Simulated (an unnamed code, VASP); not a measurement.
# LiPS3 in two plane-wave programs, part 2 of 2

One calculation is typed for both programs; each brings its own data sets. How far apart do they land? The cell is taken from a series of runs on this material, whose earlier steps may have relaxed, scaled, displaced or heated it; both programs get it as it stands.

VASP 6.6.1 and the unnamed code.

So far: Starting point; the unnamed code: G0W0 gap, HSE06 form with 15 % exact exchange, screening 0.2078 1/A.

## (3) VASP: G0W0 gap, HSE06 form with 15 % exact exchange, screening 0.2078 1/A

Level of this step: G0W0 on HSE06; plane waves and PAW (Li_sv_GW, P_GW, S_GW) (VASP).

The same cell, functional and mesh now go to VASP, with its own data sets.

Lines of VASP's logs that name or quote its potential files are left out.

The run reads the wave functions of an earlier VASP run, which isn't shown here.

File INCAR:

```
SYSTEM = LiPS3
PREC = Accurate
ENCUT = 460
ISMEAR = 0
SIGMA = 0.01
LREAL = .FALSE.
LHFCALC = .TRUE.
AEXX = 0.25
GGA = PE
HFSCREEN = 0.2
LASPH = .TRUE.
NBANDS = 888
PRECFOCK = Fast
ALGO = EVGW0
NELMGW = 1
ENCUTGW = 150
NOMEGA = 64
NBANDSGW = 34
LWAVE = .FALSE.
LCHARG = .FALSE.
```

File POSCAR:

```
LiPS3
1.0
    5.5578000000     -3.5035000000      0.0000000000
    5.5578000000      3.5035000000      0.0000000000
   -3.7957895619      0.0000000000      5.3074392707
Li P S
2 2 6
Direct
    0.7591184309      0.2408815691      0.0000000000
    0.2408815691      0.7591184309      0.0000000000
    0.1535229576      0.1535229576      0.5780140654
    0.8464770424      0.8464770424      0.4219859346
    0.2240344925      0.7759655075      0.5000000000
    0.7759655075      0.2240344925      0.5000000000
    0.1971067740      0.1971067740      0.3187113102
    0.8028932260      0.8028932260      0.6812886898
    0.3227742362      0.3227742362      0.9408133490
    0.6772257638      0.6772257638      0.0591866510
```

File KPOINTS:

```
Automatic mesh
0
Gamma
2 2 2
0 0 0
```

PAW data sets: Li_sv_GW, P_GW and S_GW (PBE family, release 64).

Launch:

```
> export OMP_NUM_THREADS=4
> mpirun -np 1 vasp_std
```

Numbers of over 12 decimals in the logs are rounded to 6 here.

The program printed:

```text
[banner, memory and clock lines left out]
running    1 mpi-ranks, on    1 nodes
 distrk:  each k-point on    1 cores,    1 groups
 distr:  one band on    1 cores,    1 groups
 Offloading initialized ...    1 GPUs detected
 POSCAR found type information on POSCAR LiP S
 POSCAR found :  3 types and      10 ions
|                                                                             |
|           W    W    AA    RRRRR   N    N  II  N    N   GGGG   !!!           |
|           W    W   A  A   R    R  NN   N  II  NN   N  G    G  !!!           |
|           W    W  A    A  R    R  N N  N  II  N N  N  G       !!!           |
|           W WW W  AAAAAA  RRRRR   N  N N  II  N  N N  G  GGG   !            |
|           WW  WW  A    A  R   R   N   NN  II  N   NN  G    G                |
|           W    W  A    A  R    R  N    N  II  N    N   GGGG   !!!           |
|                                                                             |
|     The default for ENCUTGWSOFT is different in this version of VASP.       |
|     please manually set ENCUTGWSOFT =150 in the INCAR file.                 |
|                                                                             |

 LDA part: xc-table for (Slater+PW92), standard interpolation
 found WAVECAR, reading the header
 POSCAR, INCAR and KPOINTS ok, starting setup
 FFT: planning ... GRIDC
 FFT: planning ... GRID_SOFT
 FFT: planning ... GRID
 reading WAVECAR
 the WAVECAR file was read successfully
 initial charge from wavefunction

 The Fermi energy was updated, please check that it is located mid-gap
 values below the HOMO (VB) or above the LUMO (CB) will cause erroneous energies
 E-fermi :   3.3939

 calculate exact exchange contribution
 the WAVEDER file was read successfully
energies w=
    0.000    0.000    1.199    0.000    2.396    0.000    3.587    0.000
    4.772    0.000    5.947    0.000    7.111    0.000    8.263    0.000
    9.402    0.000   10.526    0.000   11.635    0.000   12.730    0.000
   13.810    0.000   14.876    0.000   15.929    0.000   16.970    0.000
   17.999    0.000   19.018    0.000   20.029    0.000   21.033    0.000
   22.032    0.000   23.028    0.000   24.022    0.000   25.016    0.000
   26.013    0.000   27.015    0.000   28.024    0.000   29.043    0.000
   30.074    0.000   31.120    0.000   32.184    0.000   33.270    0.000
   34.381    0.000   35.521    0.000   36.694    0.000   37.905    0.000
   39.159    0.000   40.461    0.000   41.820    0.000   43.241    0.000
   44.734    0.000   46.307    0.000   47.972    0.000   49.741    0.000
   51.631    0.000   53.657    0.000   55.840    0.000   58.205    0.000
   60.781    0.000   63.603    0.000   66.715    0.000   70.168    0.000
   74.030    0.000   78.384    0.000   83.336    0.000   89.025    0.000
   95.634    0.000  103.411    0.000  112.697    0.000  123.980    0.000
  137.979    0.000  155.799    0.000  179.230    0.000  211.379    0.000
 responsefunction array rank=     873
 LDA part: xc-table for (Slater+PW92), standard interpolation

 allocating  64 responsefunctions rank=   873
 shmem allocating  64 responsefunctions rank=   873
 response function shared by NCSHMEM nodes    1
 Doing            64  frequencies on each core in blocks of            64
NQ=   1    0.0000    0.0000    0.0000,
|.........|.........|.........|.........|.........|.........|.........|.........
 performed        720000 updates of chi_q(r,r)
 total number of BLAS operations       4395.33 Gflops
NQ=   2    0.5000    0.0000    0.0000,
|.........|.........|.........|.........|.........|.........|.........|.........
 performed       1561000 updates of chi_q(r,r)
 total number of BLAS operations       9468.36 Gflops
NQ=   3    0.5000    0.5000    0.0000,
|.........|.........|.........|.........|.........|.........|.........|.........
 performed       2281000 updates of chi_q(r,r)
 total number of BLAS operations      13654.78 Gflops
NQ=   4    0.0000    0.0000    0.5000,
|.........|.........|.........|.........|.........|.........|.........|.........
 performed       3001000 updates of chi_q(r,r)
 total number of BLAS operations      17821.55 Gflops
NQ=   5    0.5000    0.0000    0.5000,
|.........|.........|.........|.........|.........|.........|.........|.........
 performed       3842000 updates of chi_q(r,r)
 total number of BLAS operations      22709.29 Gflops
NQ=   6    0.5000    0.5000    0.5000,
|.........|.........|.........|.........|.........|.........|.........|.........
 performed       4562000 updates of chi_q(r,r)
 total number of BLAS operations      26895.70 Gflops
 resolving degeneracies of screened two electron integrals

 calculate QP shifts <psi_nk| G(iteration)W_0 |psi_nk>: iteration 1
 entering main loop
```

From OUTCAR (step 3):

```text
ion  position               nearest neighbor table
   1  0.759  0.241  0.000-
   2  0.241  0.759  0.000-
   3  0.154  0.154  0.578-   9 1.99   7 2.01   5 2.15   6 2.15
   4  0.846  0.846  0.422-  10 1.99   8 2.01   5 2.15   6 2.15
   5  0.224  0.776  0.500-   3 2.15   4 2.15
   6  0.776  0.224  0.500-   3 2.15   4 2.15
   7  0.197  0.197  0.319-   3 2.01
   8  0.803  0.803  0.681-   4 2.01
   9  0.323  0.323  0.941-   3 1.99
  10  0.677  0.677  0.059-   4 1.99

  LATTYP: Found a base centered monoclinic cell.
 ALAT       =    11.1156000000
 B/A-ratio  =     0.6303753284
 C/A-ratio  =     0.5870218432
 COS(beta)  =    -0.5817212858

 Subroutine GETGRP returns: Found  4 space group operations
 (whereof  4 operations were pure point group operations)

The static configuration has the point symmetry C_2h.

 Found      6 irreducible k-points:

   k-points           NKPTS =      6   k-points in BZ     NKDIM =      8   number of bands    NBANDS=    888

   dimension x,y,z NGX =    48 NGY =   48 NGZ =   48
   dimension x,y,z NGXF=    96 NGYF=   96 NGZF=   96

   ENCUT  =  460.0 eV  33.81 Ry    5.81 a.u.  11.49 11.49 11.41*2*pi/ulx,y,z

   NELECT =      52.0000    total number of electrons

  energy-cutoff  :      460.00
  volume of cell :      206.69
      direct lattice vectors                 reciprocal lattice vectors
     5.557800000 -3.503500000  0.000000000     0.089963655 -0.142714428  0.064340463
     5.557800000  3.503500000  0.000000000     0.089963655  0.142714428  0.064340463
    -3.795789562  0.000000000  5.307439271    -0.000000000  0.000000000  0.188414780

 k-points in reciprocal lattice and weights: Automatic mesh
   0.00000000  0.00000000  0.00000000       0.125
   0.50000000  0.00000000  0.00000000       0.250
   0.50000000  0.50000000  0.00000000       0.125
   0.00000000  0.00000000  0.50000000       0.125
   0.50000000  0.00000000  0.50000000       0.250
   0.50000000  0.50000000  0.50000000       0.125

 E-fermi :   3.3939

 QP shifts <psi_nk| G(iteration)W_0 |psi_nk>: iteration 1
 for sc-GW calculations column KS-energies equals QP-energies in previous step
 and V_xc(KS)=  KS-energies - (<T + V_ion + V_H > + <T+V_H+V_ion>^1  + <V_x>^1)
 k-point   1 :       0.0000    0.0000    0.0000
  band No.  KS-energies  QP-energies   sigma(KS)   V_xc(KS)     V^pw_x(r,r')   Z            occupation Imag(sigma)
    ...
     23       1.1866       0.6496     -14.2692     -13.5776     -16.0073       0.7765       2.0000       0.1408
     24       1.4925       0.9679     -14.6011     -13.9284     -16.1772       0.7797       2.0000       0.1290
     25       1.6105       1.0694     -14.3624     -13.6678     -15.9824       0.7789       2.0000       0.1306
     26       1.9875       1.4511     -14.6614     -13.9737     -16.3850       0.7799       2.0000       0.1301
     27       5.1847       5.5547     -11.2240     -11.6980      -7.4043       0.7805       0.0000      -0.1614
     28       5.7170       6.0516     -10.7051     -11.1280      -6.9520       0.7914       0.0000      -0.1518
     29       6.1758       6.5613     -11.1892     -11.6786      -7.1192       0.7876       0.0000      -0.1664
     30       6.9750       7.2731      -9.6737     -10.0483      -5.7195       0.7960       0.0000      -0.1654
    ...

 k-point   2 :       0.5000    0.0000    0.0000
  band No.  KS-energies  QP-energies   sigma(KS)   V_xc(KS)     V^pw_x(r,r')   Z            occupation Imag(sigma)
    ...
     23       0.9095       0.3556     -14.1933     -13.4772     -16.0790       0.7736       2.0000       0.1552
     24       1.2081       0.6533     -14.1484     -13.4319     -16.0230       0.7744       2.0000       0.1474
     25       1.3726       0.8094     -14.2857     -13.5613     -16.0624       0.7775       2.0000       0.1431
     26       1.4843       0.9404     -14.4014     -13.7022     -16.1503       0.7779       2.0000       0.1375
     27       5.0297       5.3941     -10.7250     -11.1881      -6.8735       0.7868       0.0000      -0.1579
     28       5.9644       6.2917     -10.4500     -10.8643      -6.6743       0.7901       0.0000      -0.1589
     29       6.3170       6.7126     -10.9465     -11.4497      -6.9214       0.7863       0.0000      -0.1678
     30       6.9428       7.2064      -9.6728     -10.0062      -5.6058       0.7904       0.0000      -0.1809
    ...

 k-point   3 :       0.5000    0.5000    0.0000
  band No.  KS-energies  QP-energies   sigma(KS)   V_xc(KS)     V^pw_x(r,r')   Z            occupation Imag(sigma)
    ...
     23       0.7402       0.1780     -13.8237     -13.0949     -15.7554       0.7715       2.0000       0.1635
     24       0.8318       0.2627     -14.0320     -13.2960     -15.9517       0.7733       2.0000       0.1588
     25       1.4692       0.9411     -14.4149     -13.7344     -16.1110       0.7761       2.0000       0.1359
     26       1.7582       1.1995     -14.4478     -13.7304     -16.2223       0.7789       2.0000       0.1364
     27       5.5539       5.9089     -10.9929     -11.4454      -7.2445       0.7845       0.0000      -0.1620
     28       6.2228       6.5395     -10.5689     -10.9705      -6.7103       0.7885       0.0000      -0.1624
     29       6.4397       6.8435     -10.8169     -11.3305      -6.7187       0.7863       0.0000      -0.1712
     30       7.2784       7.5946     -10.1162     -10.5157      -5.9849       0.7915       0.0000      -0.1755
    ...

 k-point   4 :       0.0000    0.0000    0.5000
  band No.  KS-energies  QP-energies   sigma(KS)   V_xc(KS)     V^pw_x(r,r')   Z            occupation Imag(sigma)
    ...
     23       1.2191       0.6606     -14.1886     -13.4664     -16.0612       0.7733       2.0000       0.1491
     24       1.2308       0.6659     -14.1476     -13.4174     -15.9955       0.7737       2.0000       0.1494
     25       1.2561       0.7115     -14.2196     -13.5184     -16.0639       0.7766       2.0000       0.1450
     26       1.2912       0.7562     -14.3605     -13.6726     -16.0444       0.7777       2.0000       0.1374
     27       4.8003       5.1723     -10.8566     -11.3299      -7.0346       0.7860       0.0000      -0.1567
     28       5.7037       6.0070      -9.5854      -9.9644      -5.8241       0.8005       0.0000      -0.1512
     29       5.8349       6.1676     -10.6155     -11.0367      -6.8028       0.7897       0.0000      -0.1562
     30       7.0947       7.3726      -9.9798     -10.3293      -5.9378       0.7953       0.0000      -0.1679
    ...

[... 2 further parts left out ...]
```

The k-mesh is coarse for exact exchange; levels may shift by about 0.1 eV on a finer one. The PAW data sets were made with PBE, which is usual practice but a small mismatch for other functionals.

## (4) Differences

Known differences besides the potentials themselves: exact exchange at q = 0 is treated differently, which shows on coarse meshes; VASP keeps PBE cores, the unnamed code makes them for the functional; fixed occupations in the unnamed code, narrow Gaussian smearing in VASP; the cutoff is 420 eV in the unnamed code and 460 eV in VASP; the unnamed code integrates over frequency by contour deformation, VASP on a grid of NOMEGA points; the unnamed code's G0W0 levels solve the quasiparticle equation, VASP's are linearised. Total energies have different zeros and are not compared.

The two programs side by side:

| quantity | unnamed code | VASP | difference |
| --- | --- | --- | --- |
| G0W0 gap on the mesh (eV) | 3.49 | 3.72 | -0.23 |
| Kohn-Sham gap under it (eV) | 2.35 | 2.81 | -0.46 |

## (5) Summary of results

```yaml
difference_in_g0w0_gap_on_the_mesh_g0w0_gap_hse06_form_with_15_exact_exchange_screening_0p2078_1_a: -0.23 eV
```

In words: The difference in G0W0 gap on the mesh is -0.23 eV (G0W0 gap, HSE06 form with 15 % exact exchange, screening 0.2078 1/A). What causes the difference of the G0W0 gap, HSE06 form with 15 % exact exchange, screening 0.2078 1/A pair stays open here. How closely two codes agree says nothing of how well the functional describes the real material.

## Correction: the share of exact exchange, and the frequency grid

The two programs did not start from the same functional. The comparison was meant to have 15 % exact exchange, as the headings say and as the unnamed code was given, but the INCAR of VASP's run of step 3 has AEXX = 0.25. That is a valid input, so VASP had no reason to object, and the first comparison says nothing about the programs. The ground state, the empty bands and the GW step all have to be run again with the right share.

The frequency grid is coarse too. The input set NOMEGA = 64 and nothing else about the grid, which reaches 211 eV with a spacing of 1.12 eV near 10 eV. Unless CSHIFT is set, fewer frequencies also mean a wider broadening of the response, and a wide broadening shifts the quasiparticle levels.

The cure is more frequencies, with the end of the grid's dense part (OMEGAMAX) set by hand. CSHIFT is fixed as well, or the broadening would change with every grid. After a fresh ground state and empty bands, the GW step runs with these changes:

```diff
-AEXX = 0.25
+AEXX = 0.15
-HFSCREEN = 0.2
+HFSCREEN = 0.2078
-NOMEGA = 64
+NOMEGA = 384
+MAXMEM = 1400
+OMEGAMAX = 30
+CSHIFT = 0.2
```

MAXMEM only caps each rank's memory. Started by `mpirun -np 24 vasp_std`, it gives these band edges in OUTCAR:

```text
 k-point   1 :       0.0000    0.0000    0.0000
  band No.  KS-energies  QP-energies   sigma(KS)   V_xc(KS)     V^pw_x(r,r')   Z            occupation Imag(sigma)
    ...
     26       2.2845       1.5902     -14.5943     -13.6849     -16.3576       0.7635       2.0000       0.0191
    ...
 k-point   4 :       0.0000    0.0000    0.5000
  band No.  KS-energies  QP-energies   sigma(KS)   V_xc(KS)     V^pw_x(r,r')   Z            occupation Imag(sigma)
    ...
     27       4.6353       5.0648     -11.0463     -11.6004      -7.1416       0.7751       0.0000      -0.0494
```

The series that tests it:

| run | NOMEGA | OMEGAMAX (eV) | CSHIFT (eV) | spacing near 10 eV (eV) | gap (eV) |
| --- | --- | --- | --- | --- | --- |
| first run | 64 | default | default | 1.12 | 3.721 |
| with AEXX mended | 64 | default | default | 0.89 | 3.517 |
| test | 192 | 30 | 0.4 | 0.30 | 3.486 |
| test | 192 | 30 | 0.2 | 0.30 | 3.477 |
| rerun | 384 | 30 | 0.2 | 0.15 | 3.475 |

Doubling the grid from 192 to 384 points moves the gap by 2 meV. Halving the broadening from 0.4 to 0.2 eV moves it by 9 meV. The rerun is thus converged in the frequency integration to about 0.02 eV. The first run was on 1 × NVIDIA H100 80GB HBM3 (shared with other runs) with 1 MPI rank × 4 threads of AMD EPYC 7R13 (Zen 3), shared host. The new runs used another build of VASP 6.6.1, on 24 MPI ranks of AMD EPYC (Zen 3) in a virtual machine, shared host.

The quasiparticle gap on this mesh is 3.47 eV, not 3.72 eV: the first set-up put it 0.25 eV (7 %) too high. The smallest direct gap goes from 4.10 to 3.85 eV. Convergence in the bands, the response cutoff and the k mesh is a separate matter, which this test doesn't settle.

Beside the unnamed code, whose run is unchanged:

| quantity (eV) | unnamed code | VASP, first | VASP, rerun | difference, first | difference, rerun |
| --- | --- | --- | --- | --- | --- |
| G0W0 gap | 3.49 | 3.72 | 3.47 | -0.23 | +0.02 |
| starting gap | 2.35 | 2.81 | 2.35 | -0.46 | 0.00 |

The two programs' G0W0 gaps were 0.23 eV apart, and now are 0.02 eV apart. Most of the first difference came from VASP's set-up.

[Lines on the potential files, build, host, timing and source positions are cut from VASP's logs without a mark.]

[Logs are printed without paths, hosts, clocks, repeated set-up lines and the standing remarks that a program may print on its own settings, such as how far it seeks lower states.]

[Hosts, paths, dates, database ids (printed as entryN), source tags and the programs' standing remarks are cut or masked in the printed files.]

[VASP runs that did not converge can be left out without a line of their own.]
